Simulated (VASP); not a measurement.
Write the native input for VASP 6.6.1 that does the following.

```
Task                   : dielectric tensor
Functional             : r2SCAN
Potentials or basis    : VASP PAW PBE potentials, release 64 (Cd, S)
Cutoff                 : 520 eV
k mesh                 : 6 × 6 × 6
Occupations            : gaussian, width 0.01 eV
Spin                   : no spin polarisation
Dipole correction      : no
Further INCAR settings : ALGO = Normal; EDIFF = 1e-08
```

The structure of CdS lies in POSCAR:

```
CdS
1.0
    0.0000000000      2.9392146858      2.9392146858
    2.9392146858      0.0000000000      2.9392146858
    2.9392146858      2.9392146858      0.0000000000
Cd S
1 1
Direct
    0.0000000000      0.0000000000      0.0000000000
    0.2500000000      0.2500000000      0.2500000000
```

The input as run:

INCAR

```
PREC = Accurate
ENCUT = 520
EDIFF = 1E-8
ISMEAR = 0
SIGMA = 0.01
LREAL = False
LASPH = True
NELM = 100
ALGO = Normal
ISIF = 2
LWAVE = False
LCHARG = False
METAGGA = R2SCAN
LMIXTAU = True
LCALCEPS = True
```

KPOINTS

```
Automatic mesh
0
Gamma
  6 6 6
```

Potentials or basis: VASP PAW PBE potentials, release 64 (Cd, S).

The run is started by

```console
$ cat potpaw_PBE.64/Cd/POTCAR potpaw_PBE.64/S/POTCAR > POTCAR
$ mpirun -np 1 vasp_std > vasp.out
```

It gave:

```json
{"Band gap on the k mesh": "1.54 eV, direct", "Electronic dielectric tensor (diagonal)": "5.39", "Born charges (mean of the diagonal)": "Cd +2.19; S -2.19 e"}
```

Wall time 12 min on 1 thread of Intel(R) Xeon(R) 6975P-C (Granite Rapids), on a shared host, peak memory 0.34 GiB.

A second look at the settings:

The output of the VASP run above holds a warning:

```
One or more components of EFIELD_PEAD are too large for comfort. In
all probability, you are too near to the onset of Zener tunneling.
Possible SOLUTIONS:
) Choose a smaller electric field.
) Use a less dense grid of k-points.
```

The finite field is too strong for this gap and k mesh. Near the onset of Zener tunnelling the polarised state is no longer stable, and the response needn't be linear. A weaker field also needs a tight EDIFF, as the signal shrinks with it.

So the calculation was run again with this line in the INCAR, and nothing else changed:

```
EFIELD_PEAD = 0.002 0.002 0.002
```

The warning no longer appears.

|  | first run | second run |
| --- | --- | --- |
| electronic dielectric constant, mean of the diagonal | 5.39 | 5.38 |
| largest Born charge in size, mean of the diagonal (e) | 2.19 | 2.28 |

With the change the largest Born charge rises by 0.09 e. The weaker field's signal is nearer the noise of the electronic convergence, so the difference is a guide to the uncertainty rather than a correction.

Both runs used VASP 6.6.1, the later one in a build with local bug fixes that don't change this comparison. The second took 14 min on one core of an Intel Xeon Platinum 8375C, on a shared host.
